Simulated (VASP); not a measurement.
Crystal: ScAl4N.

```
Sc Al N
1.0
     0.00000    3.50877    3.50877
     3.50877    0.00000    3.50877
     3.50877    3.50877    0.00000
Sc Al N
1 4 1
Direct
  0.25000 0.25000 0.25000
  0.37538 0.87487 0.87487
  0.87487 0.87487 0.37538
  0.87487 0.37538 0.87487
  0.87487 0.87487 0.87487
  0.50000 0.50000 0.50000
```

The cell was built from a structure type or drawn by symmetry, and may not be a known phase.

```yaml
Program: VASP 6.6.1
Task: relaxation of cell and atoms
Functional: PBE
Potentials_or_basis: VASP PAW PBE potentials, release 64 (Sc_sv, Al, N)
Cutoff: 600 eV
k_mesh: 4 × 4 × 4
Occupations: gaussian, width 0.1 eV
Spin: no spin polarisation
```

At the start: pressure 18.5 GPa; volume 14.40 Å³/atom.

Problem. Where does the relaxation end?

Solution. Over 5 steps the energy falls by 130.6 meV/atom and the volume is 16.99 Å³/atom (+18.0 %); space group F-43m (No. 216, to 0.1 Å) before and after.

Step by step:
| step | energy change (eV) | largest force (eV/Å) | pressure (GPa) | volume (Å³) |
| --- | --- | --- | --- | --- |
| 1 | 0.0000 | 0.6185 | 18.46 | 86.40 |
| 2 | -0.6621 | 0.2768 | -4.77 | 108.85 |
| 3 | -0.7829 | 0.1181 | 0.17 | 101.46 |
| 4 | -0.7828 | 0.1268 | -0.08 | 101.78 |
| 5 | -0.7838 | 0.0159 | -0.23 | 101.95 |

Final structure:
```yaml
crystal:
  lattice:
    - [0.00000, 3.70780, 3.70780]
    - [3.70780, 0.00000, 3.70780]
    - [3.70780, 3.70780, 0.00000]
  atoms:
    - { symbol: Sc, position: [0.25000, 0.25000, 0.25000] }
    - { symbol: Al, position: [0.37132, 0.87623, 0.87623] }
    - { symbol: Al, position: [0.87623, 0.87623, 0.37132] }
    - { symbol: Al, position: [0.87623, 0.37132, 0.87623] }
    - { symbol: Al, position: [0.87623, 0.87623, 0.87623] }
    - { symbol: N, position: [0.50000, 0.50000, 0.50000] }
```

Caveat: the k points lie up to 0.37 Å⁻¹ apart in the final cell; the volume moved by over 15 % at a fixed basis, so the end points are rough; the highest band isn't always empty, so the run may have too few bands.

Timing: the PBE cell relaxation behind this (6 atoms in its input) took 3.2 min (wall time) on one MPI rank of Intel Xeon 8259CL. Command: `mpirun -np 1 vasp_std > vasp.out`. The host was shared, so the time is rough.

A closer look at the VASP input:

The output of the VASP run above holds a warning:

```
Your highest band is occupied at some k-points! Unless you are
performing a calculation for an insulator or semiconductor, without
unoccupied bands, you have included TOO FEW BANDS!! Please increase
the parameter NBANDS in file INCAR to ensure that the highest band
is unoccupied at all k-points. It is always recommended to include
a few unoccupied bands to accelerate the convergence of
molecular-dynamics runs (even for insulators or semiconductors),
since the presence of unoccupied bands improves wavefunction
prediction and helps to suppress 'band-crossings'.
```

With 18 bands the highest one wasn't always empty. A run without an empty band can't tell whether further states should be occupied, and if they should, its results are off.

So the calculation was run again with this line in the INCAR, all else as before:

```
NBANDS = 26
```

The warning no longer appears.

|  | first run | second run |
| --- | --- | --- |
| relaxed volume per atom (Å³) | 16.99 | 16.99 |

Here the values hardly move, which could only be known by checking.

Both runs used VASP 6.6.1, the later one in a build with local bug fixes. The second took 93 s on one core of an Intel Xeon 6975P-C, on a shared host.
